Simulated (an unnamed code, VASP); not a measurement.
# Sb in two plane-wave programs

Wanted: the spread between two codes on one cell, functional and k mesh. The cell is taken from a series of runs on this material, whose earlier steps may have relaxed, scaled, displaced or heated it; both programs get it as it stands.

Main program and level: unnamed code; plane waves, with VASP 6.6.1 beside it; PBE.

## (1) The structure

The cell holds 2 atoms: 2 Sb. Cell: a = 4.206 Å, b = 4.144 Å, c = 27.080 Å, α = 90.0°, β = 90.0°, γ = 120.5°. Vacuum lies along c.

## (2) VASP: zone-centre phonons, PBE, pair 1

Second derivatives magnify differences that forces hide, and they need a tight electronic threshold.

Lines of VASP's logs that name or quote its potential files are left out.

INCAR

```
SYSTEM = Sb
PREC = Accurate
ENCUT = 500
EDIFF = 1E-08
NELM = 120
ISMEAR = 0
SIGMA = 0.01
LREAL = .FALSE.
ALGO = Normal
GGA = PE
NBANDS = 11
LORBIT = 11
LWAVE = .FALSE.
LCHARG = .FALSE.
ISIF = 2
LDIPOL = .TRUE.
IDIPOL = 3
DIPOL = 0.5 0.5 0.369
LVHAR = .TRUE.
IBRION = 8
LASPH = .TRUE.
GGA_COMPAT = .FALSE.
EFERMI = MIDGAP
NELMDL = -8
KPAR = 2
```

POSCAR

```
Sb
1.0
    4.2057226977      0.0000000000      0.0000000000
   -2.1028613488      3.5708457818      0.0000000000
    0.0000000000      0.0000000000     27.0800000000
Sb
2
Direct
    0.3324213131      0.6648426262      0.3991614660
    0.6675786869      0.3351573738      0.3393909712
```

KPOINTS

```
Automatic mesh
0
Gamma
9 9 1
0 0 0
```

Potentials, in the order of the species: Sb (PBE family, release 64).

Launch:

```
$ mpirun -np 2 vasp_std
```

Numbers of over 12 decimals in the logs are rounded to 6 here.

The program printed:

```text
[banner, memory and clock lines left out]
running    2 mpi-ranks, on    1 nodes
 distrk:  each k-point on    1 cores,    2 groups
 distr:  one band on    1 cores,    1 groups

 POSCAR found type information on POSCAR Sb
 POSCAR found :  1 types and       2 ions
 LDA part: xc-table for (Slater+PW92), standard interpolation
 POSCAR, INCAR and KPOINTS ok, starting setup
 FFT: planning ... GRIDC
 FFT: planning ... GRID_SOFT
 FFT: planning ... GRID
 WAVECAR not read
 entering main loop
       N       E                     dE             d eps       ncg     rms          rms(c)
DAV:   1     0.554325871062E+02    0.55433E+02   -0.23405E+03   550   0.522E+02
DAV:   2    -0.303918887886E+01   -0.58472E+02   -0.52296E+02   841   0.869E+01
DAV:   3    -0.807574381607E+01   -0.50366E+01   -0.50224E+01   848   0.331E+01
DAV:   4    -0.813829538896E+01   -0.62552E-01   -0.62543E-01   665   0.456E+00
DAV:   5    -0.814030643436E+01   -0.20110E-02   -0.20110E-02   743   0.943E-01
DAV:   6    -0.814038047156E+01   -0.74037E-04   -0.74037E-04   752   0.140E-01
DAV:   7    -0.814038435354E+01   -0.38820E-05   -0.38820E-05   783   0.223E-02
DAV:   8    -0.814038442939E+01   -0.75854E-07   -0.75733E-07   760   0.290E-03    0.289E+00
DAV:   9    -0.811516115923E+01    0.25223E-01   -0.12537E-02   610   0.590E-01    0.179E+00
DAV:  10    -0.809834665926E+01    0.16814E-01   -0.32693E-02   661   0.945E-01    0.101E-01
DAV:  11    -0.809832147900E+01    0.25180E-04   -0.18519E-03   723   0.227E-01    0.402E-02
DAV:  12    -0.809817682468E+01    0.14465E-03   -0.33054E-04   723   0.928E-02    0.212E-02
DAV:  13    -0.809817066456E+01    0.61601E-05   -0.38171E-05   660   0.311E-02    0.105E-02
DAV:  14    -0.809818846114E+01   -0.17797E-04   -0.33216E-05   621   0.210E-02    0.633E-03
[...]
DAV:  19    -0.809839662445E+01   -0.70545E-05   -0.30731E-07   764   0.139E-03    0.320E-04
DAV:  20    -0.809840276422E+01   -0.61398E-05   -0.15650E-07   631   0.938E-04    0.152E-04
DAV:  21    -0.809840472382E+01   -0.19596E-05   -0.47145E-08   639   0.515E-04    0.669E-05
DAV:  22    -0.809840541708E+01   -0.69326E-06   -0.10660E-08   722   0.242E-04    0.283E-05
DAV:  23    -0.809840563989E+01   -0.22281E-06   -0.31782E-09   672   0.137E-04    0.997E-06
DAV:  24    -0.809840569465E+01   -0.54759E-07    0.22584E-10   700   0.553E-05    0.495E-06
DAV:  25    -0.809840570858E+01   -0.13929E-07    0.76458E-10   505   0.228E-05    0.150E-06
DAV:  26    -0.809840571305E+01   -0.44776E-08    0.82184E-10   478   0.112E-05
   1 F= -.80984057E+01 E0= -.80984057E+01  d E =0.000000E+00
 Linear response reoptimize wavefunctions to high precision
DAV:   1    -0.809840571373E+01   -0.68161E-09    0.84331E-10   552   0.423E-06
DAV:   2    -0.809840571373E+01    0.45475E-12    0.85054E-10   470   0.108E-06
 Linear response DOF=           3
 Linear response progress:
  Degree of freedom:   1/  3
       N       E                     dE             d eps       ncg     rms          rms(c)
RMM:   1    -0.240291745840E-01   -0.24029E-01    0.22993E-02  1916   0.112E+00
RMM:   2    -0.234391531015E-01    0.59002E-03   -0.16521E-03  1448   0.241E-01    0.476E-02
RMM:   3    -0.234159795055E-01    0.23174E-04   -0.71784E-05  1422   0.542E-02    0.268E-02
RMM:   4    -0.233850233331E-01    0.30956E-04   -0.12299E-05  1535   0.230E-02    0.471E-03
RMM:   5    -0.233798859384E-01    0.51374E-05   -0.10031E-06  1586   0.696E-03    0.162E-03
RMM:   6    -0.233760652763E-01    0.38207E-05   -0.18233E-07  1603   0.216E-03    0.375E-04
RMM:   7    -0.233753139293E-01    0.75135E-06   -0.24592E-08  1669   0.685E-04    0.171E-04
RMM:   8    -0.233749138262E-01    0.40010E-06   -0.71940E-09  1623   0.289E-04    0.289E-05
RMM:   9    -0.233749134044E-01    0.42188E-09    0.58207E-10  1717   0.860E-05    0.127E-05
 first order change of Fermi-energy  -0.31084E-03
 force on displaced ion       1 direction 1 :  -5.604   0.001   0.000
 Linear response progress:
  Degree of freedom:   2/  3
       N       E                     dE             d eps       ncg     rms          rms(c)
RMM:   1    -0.240303488815E-01   -0.24030E-01    0.19941E-02  1149   0.111E+00
RMM:   2    -0.232704278261E-01    0.75992E-03   -0.17512E-03   887   0.246E-01    0.473E-02
RMM:   3    -0.232429579322E-01    0.27470E-04   -0.74314E-05   870   0.541E-02    0.266E-02
RMM:   4    -0.232101415739E-01    0.32816E-04   -0.12829E-05   939   0.228E-02    0.472E-03
RMM:   5    -0.232051378011E-01    0.50038E-05   -0.12379E-06   967   0.695E-03    0.163E-03
RMM:   6    -0.232018358679E-01    0.33019E-05   -0.14095E-07   997   0.216E-03    0.410E-04
RMM:   7    -0.232011221711E-01    0.71370E-06   -0.27823E-08  1017   0.652E-04    0.212E-04
RMM:   8    -0.232006800867E-01    0.44208E-06    0.17428E-09  1011   0.296E-04    0.504E-05
RMM:   9    -0.232005936077E-01    0.86479E-07   -0.76617E-10  1039   0.108E-04    0.131E-05
RMM:  10    -0.232006614010E-01   -0.67793E-07   -0.39228E-10  1024   0.422E-05    0.462E-06
RMM:  11    -0.232006552677E-01    0.61332E-08    0.26487E-10  1045   0.162E-05    0.129E-06
 first order change of Fermi-energy  -0.56229E+00
 force on displaced ion       1 direction 2 :  -0.000  -5.726   0.129
 Linear response progress:
  Degree of freedom:   3/  3
       N       E                     dE             d eps       ncg     rms          rms(c)
RMM:   1    -0.397567083701E-01   -0.39757E-01    0.11490E-02  1135   0.103E+00
RMM:   2    -0.389516152072E-01    0.80509E-03   -0.15148E-03  1016   0.231E-01    0.123E-01
RMM:   3    -0.371938989923E-01    0.17577E-02   -0.29523E-03  1018   0.173E-01    0.720E-02
[... 10 lines left out ...]
RMM:  14    -0.369900265040E-01    0.57202E-06   -0.56777E-09  1081   0.216E-04    0.157E-04
RMM:  15    -0.369888264402E-01    0.12001E-05   -0.10779E-08  1102   0.313E-04    0.639E-05
RMM:  16    -0.369888639930E-01   -0.37553E-07    0.56372E-08  1038   0.643E-05    0.217E-05
RMM:  17    -0.369889382790E-01   -0.74286E-07    0.59647E-09  1057   0.741E-05    0.916E-06
RMM:  18    -0.369891762776E-01   -0.23800E-06    0.11820E-08  1072   0.307E-05    0.370E-06
RMM:  19    -0.369893381157E-01   -0.16184E-06    0.10706E-09  1076   0.183E-05    0.826E-06
RMM:  20    -0.369895523930E-01   -0.21428E-06    0.42817E-10  1059   0.113E-05    0.165E-06
RMM:  21    -0.369896111403E-01   -0.58747E-07   -0.56226E-11   981   0.346E-06    0.179E-06
RMM:  22    -0.369896653418E-01   -0.54201E-07    0.34440E-09   933   0.340E-06    0.458E-07
RMM:  23    -0.369896809043E-01   -0.15563E-07    0.45723E-09   768   0.134E-06    0.525E-07
RMM:  24    -0.369896818260E-01   -0.92166E-09    0.26232E-09   780   0.137E-06    0.160E-07
 first order change of Fermi-energy   0.22216E+01
 force on displaced ion       1 direction 3 :   0.000   0.127  -8.879
 Linear response finished
```

Hardware: 2 MPI ranks of AMD EPYC 7R43 (Zen 3), shared host.

OUTCAR, selected parts (step 2):

```text
ion  position               nearest neighbor table
   1  0.332  0.665  0.399-   2 2.89   2 2.90   2 2.90
   2  0.668  0.335  0.339-   1 2.89   1 2.90   1 2.90

  LATTYP: Found a base centered orthorhombic cell.
 ALAT       =     4.2057226977
 B/A-ratio  =     1.6980890270
 C/A-ratio  =     6.4388458171

 Subroutine GETGRP returns: Found  4 space group operations
 (whereof  2 operations were pure point group operations)

The static configuration has the point symmetry C_1h.
 The point group associated with its full space group is C_2h.

 Found     25 irreducible k-points:

   k-points           NKPTS =     25   k-points in BZ     NKDIM =     25   number of bands    NBANDS=     11

   dimension x,y,z NGX =    32 NGY =   30 NGZ =  200
   dimension x,y,z NGXF=    64 NGYF=   60 NGZF=  400

   ENCUT  =  500.0 eV  36.75 Ry    6.06 a.u.   7.67  7.56 49.37*2*pi/ulx,y,z

   NELECT =      10.0000    total number of electrons

 k-points in reciprocal lattice and weights: Automatic mesh
   0.00000000  0.00000000  0.00000000       0.012
   0.11111111  0.00000000  0.00000000       0.049
   0.22222222  0.00000000  0.00000000       0.049
   0.33333333  0.00000000  0.00000000       0.049
   0.44444444  0.00000000  0.00000000       0.049
   0.00000000  0.11111111  0.00000000       0.025
   0.11111111  0.11111111  0.00000000       0.049
   0.22222222  0.11111111  0.00000000       0.049
   0.33333333  0.11111111  0.00000000       0.049
[...]
0.00000000  0.44444444  0.00000000       0.025
   0.11111111  0.44444444  0.00000000       0.025

 dipolmoment           0.000000      0.000000      0.000000 electrons x Angstroem

 average (electrostatic) potential at core
       1 -95.4400       2 -95.4400

  Total       -0.5287669     -0.0912344      0.1301133     -0.0000000     -0.0002719     -0.0000000
  in kB       -2.0831207     -0.3594255      0.5125922     -0.0000000     -0.0010712     -0.0000000
  external PRESSURE =      -0.6433180 kB  Pullay stress =       0.0000000 kB

  energy-cutoff  :      500.00
  volume of cell :      406.69
      direct lattice vectors                 reciprocal lattice vectors
     4.205722698  0.000000000  0.000000000     0.237771264  0.140022849  0.000000000
    -2.102861349  3.570845782  0.000000000     0.000000000  0.280045698  0.000000000
     0.000000000  0.000000000 27.080000000     0.000000000  0.000000000  0.036927622

 POSITION                                       TOTAL-FORCE (eV/Angst)
 -----------------------------------------------------------------------------------
      0.00000      2.37405     10.80929        -0.000000     -0.000206      0.081525
      2.10286      1.19680      9.19071         0.000000      0.000206     -0.081525
 -----------------------------------------------------------------------------------
    total drift:                               -0.000000      0.000000      0.000003

 Eigenvectors and eigenvalues of the dynamical matrix
 ----------------------------------------------------

   1 f  =    5.972438 THz    37.525936 2PiTHz  199.219093 cm-1    24.700008 meV
             X         Y         Z           dx          dy          dz
      0.000000  2.374050 10.809292    -0.000000   -0.028594    0.706528
      2.102861  1.196795  9.190708     0.000000    0.028594   -0.706528

   2 f  =    4.792431 THz    30.111735 2PiTHz  159.858307 cm-1    19.819895 meV
             X         Y         Z           dx          dy          dz
      0.000000  2.374050 10.809292    -0.000000   -0.706528   -0.028594
      2.102861  1.196795  9.190708     0.000000    0.706528    0.028594

   3 f  =    4.743270 THz    29.802845 2PiTHz  158.218462 cm-1    19.616580 meV
             X         Y         Z           dx          dy          dz
      0.000000  2.374050 10.809292    -0.707107    0.000000    0.000000
      2.102861  1.196795  9.190708     0.707107   -0.000000   -0.000000

   4 f  =    0.000000 THz     0.000000 2PiTHz    0.000002 cm-1     0.000000 meV
             X         Y         Z           dx          dy          dz
      0.000000  2.374050 10.809292    -0.017010   -0.126533   -0.695485
      2.102861  1.196795  9.190708    -0.017010   -0.126533   -0.695485

   5 f/i=    0.000000 THz     0.000000 2PiTHz    0.000002 cm-1     0.000000 meV
             X         Y         Z           dx          dy          dz
      0.000000  2.374050 10.809292     0.266785    0.643092   -0.123526
      2.102861  1.196795  9.190708     0.266785    0.643092   -0.123526

   6 f/i=    0.000000 THz     0.000000 2PiTHz    0.000003 cm-1     0.000000 meV
             X         Y         Z           dx          dy          dz
      0.000000  2.374050 10.809292     0.654627   -0.265372    0.032269
      2.102861  1.196795  9.190708     0.654627   -0.265372    0.032269

 ELASTIC MODULI CONTR FROM IONIC RELAXATION (kBar)
 Direction    XX          YY          ZZ          XY          YZ          ZX
 --------------------------------------------------------------------------------
 XX         -27.6519     -9.7517    -41.3162     -0.0000    -20.1309     -0.0000
 YY          -9.7517    -28.2440    -40.4290     -0.0000     22.9728      0.0000
 ZZ         -41.3162    -40.4290    -88.6893     -0.0000      1.2705      0.0000
 XY          -0.0000     -0.0000     -0.0000     -7.5829      0.0000    -20.3007
 YZ         -20.1309     22.9728      1.2705      0.0000    -51.1134     -0.0000
 ZX          -0.0000      0.0000      0.0000    -20.3007     -0.0000    -54.3485
 --------------------------------------------------------------------------------

 vacuum level on the upper side and lower side of the slab         1.702         1.702
```

The gap is read on the k-mesh alone, so it is an upper bound where the band edges lie off the mesh. Energies printed during the response cycles are not total energies of the cell.

## (3) the unnamed code: zone-centre phonons, PBE, pair 1

The unnamed code runs on its PAW soft_1 files.

The same cell, functional and mesh now go to the unnamed code, which takes its cutoff from its data sets.

input.yaml

```yaml
crystal:
  lattice:
    - [4.2057226977, 0.0, 0.0]
    - [-2.1028613488, 3.5708457818, 0.0]
    - [0.0, 0.0, 27.08]
  atoms:
    - { symbol: Sb, position: [0.3324213131, 0.6648426262, 0.399161466] }
    - { symbol: Sb, position: [0.6675786869, 0.3351573738, 0.3393909712] }
  periodic: [true, true, false]
kpoints:
  mp_grid: { grid: [9, 9, 1] }
hamiltonian:
  xc: pbe
  pseudopotentials: { kind: paw, paw: { folder: soft_1 } }
scf:
  occupations: { method: fixed }
output:
  eigenvalues: true
phonons:
  method: dfpt
```

Launch:

```
$ dft run input.yaml --threads 4 --pin off --max-ram 16384MiB --backend cpu --events-out ev --progress --plain --runs-dir out
```

The program printed:

```text
Warning: crystal.symmetry: narrowed to the stabiliser of the run's FFT grids — unitary ops 4 → 2. A phonons.method: dfpt run fills in the rows of the dynamical matrix that it does not solve by its symmetry operations, which is exact only for operations that map its FFT grids onto themselves: filled in by any other, the frequencies could depend on the order in which like atoms are typed, or, by more than the grids' own error, on where the crystal sits among the grids' points. Excluded: 2 operations. The run can therefore solve more perturbations, solve them on more k-points, or both, and cost more. [rest of the remark cut]
Engine: dft, aarch64-unknown-linux-gnu
Pseudopotentials: kind: paw
Pseudopotential: Sb, paw, valence charge 15, recommended cutoff 420 eV (normal), soft_1/Sb.paw
Functional definition: PBE
  parameter kappa = 0.804
  parameter beta = 0.066725
  exchange = pbe_x(kappa = kappa, mu = beta*pi^2/3)
  correlation = pbe_c(beta = beta)
Crystal: 2 atoms, lattice volume = 406.687 Å³
Basis set: ecut = 420 eV, 7871 PW (Γ), exchange–correlation on 60×60×384 points (8 copies of the dense FFT grid, shifted against one another)
Bands: 19, of which v1, the nominal top of the filled ones, is band 15 counted from 1 (14 counted from 0)
Symmetry: 4 space group operations
k-points: 25 of 81 (irreducible under 2 space group operations, time reversal used)
Non-local potential: Sb, projectors of the file, l = 0: 2, l = 1: 2, l = 2: 2, l = 3: 1
PAW form: soft (Blöchl's): semilocal exchange-correlation on the pseudo side does not see the compensation charge
PAW one-centre angular grid: Sb, 590 points (default); XC on 64 Gauss nodes
Initial density: superposition of atomic densities (neutral atoms: chi_scale 0, normalization atom)
Initial wavefunctions: pseudopotential atomic-orbital guess
Functional: x = pbe(κ = 0.804, μ = 0.219515), c = pbe(β = 0.066725)
iter 1 solved again at ethr=7.60e-4 eV; its pass at ethr=3.10e-3 eV (dr2=2.28e-1 eV) is discarded
SCF iter   1: F=—  HF=-12969.012936 eV  |F-HF|=—  |Δ(HF+E_count)|=         —  Δρ=7.52e-3  dr2=2.32e-1  ethr=7.60e-4  ⟨swp⟩=2.2  Hψ=3404  notcnv=0  defer=42
preconditioner: auto → Resta (q_TF=auto, 1.767 Å⁻¹)  ε∞=1.5  [insulator: Δε(μ)=1.335 eV  Ē_g=7.936 eV  n_scr=28 (ndim 8)  ℏωp=5.8 eV  f_vac=0.769  ε∞_Penn≈1.5  vacuum switching on, ρ_ref=4.6e-3 e/Å³]
SCF iter   2: F=—  HF=-12968.988880 eV  |F-HF|=—  |Δ(HF+E_count)|=   2.41e-2  Δρ=3.93e-3  dr2=5.74e-2  ethr=7.60e-4  ⟨swp⟩=2.0  Hψ=578  notcnv=0  defer=48
SCF iter   3: F=—  HF=-12968.986429 eV  |F-HF|=—  |Δ(HF+E_count)|=   2.45e-3  Δρ=4.53e-4  dr2=3.54e-4  ethr=1.91e-4  ⟨swp⟩=4.0  Hψ=955  notcnv=0  defer=50
SCF iter   4: F=—  HF=-12968.986524 eV  |F-HF|=—  |Δ(HF+E_count)|=   9.44e-5  Δρ=1.22e-4  dr2=7.08e-5  ethr=1.18e-6  ⟨swp⟩=3.0  Hψ=1015  notcnv=0  defer=50
SCF iter   5: F=—  HF=-12968.986503 eV  |F-HF|=—  |Δ(HF+E_count)|=   2.11e-5  Δρ=1.81e-5  dr2=4.55e-6  ethr=2.36e-7  ⟨swp⟩=3.0  Hψ=973  notcnv=0  defer=49
SCF iter   6: F=—  HF=-12968.986501 eV  |F-HF|=—  |Δ(HF+E_count)|=   1.89e-6  Δρ=7.30e-6  dr2=3.68e-7  ethr=1.52e-8  ⟨swp⟩=3.4  Hψ=975  notcnv=0  defer=46
SCF iter   7: F=—  HF=-12968.986454 eV  |F-HF|=—  |Δ(HF+E_count)|=   4.68e-5  Δρ=2.26e-6  dr2=2.66e-8  ethr=1.23e-9  ⟨swp⟩=3.7  Hψ=964  notcnv=0  defer=46
SCF iter   8: F=—  HF=-12968.986454 eV  |F-HF|=—  |Δ(HF+E_count)|=   1.72e-9  Δρ=3.41e-7  dr2=4.34e-10  ethr=8.86e-11  ⟨swp⟩=2.9  Hψ=919  notcnv=0  defer=46
SCF iter   9: F=-12968.986454 eV  HF=-12968.986454 eV  |F-HF|=1.82e-11  |Δ(HF+E_count)|=  5.49e-10  Δρ=7.86e-8  dr2=3.07e-11  ethr=1.00e-12  ⟨swp⟩=22.1  Hψ=5048  notcnv=0
SCF 1 converged in 9 iterations: F = -12968.986454 eV  dr2 = 3.07e-11
  greatest PAW one-centre occupation: 0.996 electrons in one spin orbital (limit 2), on the Sb atom at site 1 (counted from 0), in its partial waves of l = 2
DFPT response loops at Γ: preconditioner auto → none (the input reference at scf.mixing.eps_inf says where Resta's filter doesn't serve); β = 0.50; Broyden in place of MSR1
SCF converged after 9 iterations
Free energy (F): -12968.986454 eV
Harris-Foulkes:  -12968.986454 eV  (|F-HF|=1.82e-11)
Internal energy: -12968.986454 eV  (E = F + TS)
E sigma→0 (E₀):  -12968.986454 eV
Fermi energy:    -4.884637 eV
--- Per-component energies (eV) ---
  E_band       = -758.240560
  E_kinetic    = 323.455077
  E_local      = -34124.803560  (includes V_loc(G=0)·N_el)
  E_nonlocal   = 779.229398
  E_hartree    = 16578.552068
  E_xc         = -196.239427
  E_vxc        = -179.401708  (∫ρ·V_xc dr)
  E_paw        = -9087.052018  (= ΣΔE_a)
  E_vpaw       = -713.824398  (= ΣTr[D̂ρ^β])
  E_aug_tail   = 0.000277  (compensation charges beyond the density's cutoff)
  E_ewald      = 12757.871730
  E_smearing   = -0.000000  (= −TS)
  E_closure    = 0.000000  (closes the sum)
  Σ components = -12968.986454   (vs F -12968.986454, Δ=0.00e0)
--- Band table (eV; the first three rows and the last of 25) ---
  k-point 0: bands = [... 11 lower, -11.1050, -5.3514, -5.0262, -4.8846, -3.4372, -2.1927, -2.0987, -0.5232]
  k-point 1: bands = [... 11 lower, -11.1120, -5.9282, -5.3043, -5.3020, -2.9573, -2.0463, -1.9259, -0.3586]
  k-point 2: bands = [... 11 lower, -11.2393, -7.1597, -5.8323, -5.2848, -3.4814, -1.5401, -1.4090, -0.0257]
  k-point 24: bands = [... 11 lower, -12.0388, -7.4817, -7.4271, -5.6732, -2.5199, -2.2981, -1.0084, 0.9652]
--- Phonons (Γ-DFPT): 6 representative perturbations + reference, on 25 of 81 k-points (Σ response iterations 20) ---
  ASR residual: 1.513e-4 → 0.000e0 eV/Å²; symmetrization residual: 1.808e-5 eV/Å²
  The last average, over the group as it would stand without the narrowing to the FFT grids, took up to 8.882e-16 eV/Å² of the zone centre's force constants
  ASR residual per site (eV/Å²): 1.51e-4 1.32e-4
  Γ frequencies (cm⁻¹): 0.00 0.00 0.00 156.29 157.98 195.77
  non-analytic LO–TO correction: not included (Born effective charges unavailable; polar crystals: no LO–TO splitting at Γ)
```

The job ended after 33 s (4 threads of Arm Neoverse V1, shared host; peak memory 1.1 GiB).

Reading the cycles: dr2 is the Hartree energy of the density residual (eV), the measure of convergence; HF is the Harris–Foulkes estimate of the energy, which meets the free energy F at convergence.

## Rerun: the dipole correction in a response run

The input of VASP's phonon run in step 2 combines linear response (IBRION = 8) with the dipole correction (LDIPOL). VASP doesn't warn of that, but in this version the combination can spoil the modes that move atoms along the normal.

The rerun leaves the dipole correction out. Changes to INCAR:

```diff
-LDIPOL = .TRUE.
-IDIPOL = 3
-DIPOL = 0.5 0.5 0.369
-LVHAR = .TRUE.
-KPAR = 2
+KPAR = 4
```

KPAR shares the k points among the ranks. The runs of the test:

| run | LDIPOL |
| --- | --- |
| first run | on |
| rerun | off |
| finite displacements | on |

The modes in cm⁻¹, with imaginary ones negative and each column sorted, so that a row need not be the same vibration throughout:

| no. | first run | rerun | finite displacements | unnamed code, unchanged |
| --- | --- | --- | --- | --- |
| 1 | 0.0 | 0.0 | 0.0 | 0.0 |
| 2 | 0.0 | 0.0 | 0.0 | 0.0 |
| 3 | 0.0 | 0.0 | 0.0 | 0.0 |
| 4 | 158.2 | 158.2 | 158.1 | 156.3 |
| 5 | 159.9 | 159.9 | 159.8 | 158.0 |
| 6 | 199.2 | 199.1 | 199.1 | 195.8 |

Finite displacements (IBRION = 6) are an independent check, and do work with the dipole correction. Row by row, the rerun and that check differ by at most 0.1 cm⁻¹. The first run was on 2 MPI ranks of AMD EPYC 7R43 (Zen 3), shared host. The new runs used another build of VASP 6.6.1, on 4 MPI ranks of AMD EPYC (Zen 4) in a virtual machine, shared host.

Row by row, the first run and the rerun differ by at most 0.2 cm⁻¹. Row by row, the rerun and the unnamed code differ by at most 3.4 cm⁻¹. The other numbers above are still those of the first settings.

[end of part 1 of 2]

[Lines on the potential files, build, host, timing and source positions are cut from VASP's logs without a mark.]

[Logs are printed without paths, hosts, clocks, repeated set-up lines and the standing remarks that a program may print on its own settings, such as how far it seeks lower states.]

[Hosts, paths, dates, database ids (printed as entryN), source tags and the programs' standing remarks are cut or masked in the printed files.]

[VASP runs that did not converge can be left out without a line of their own.]
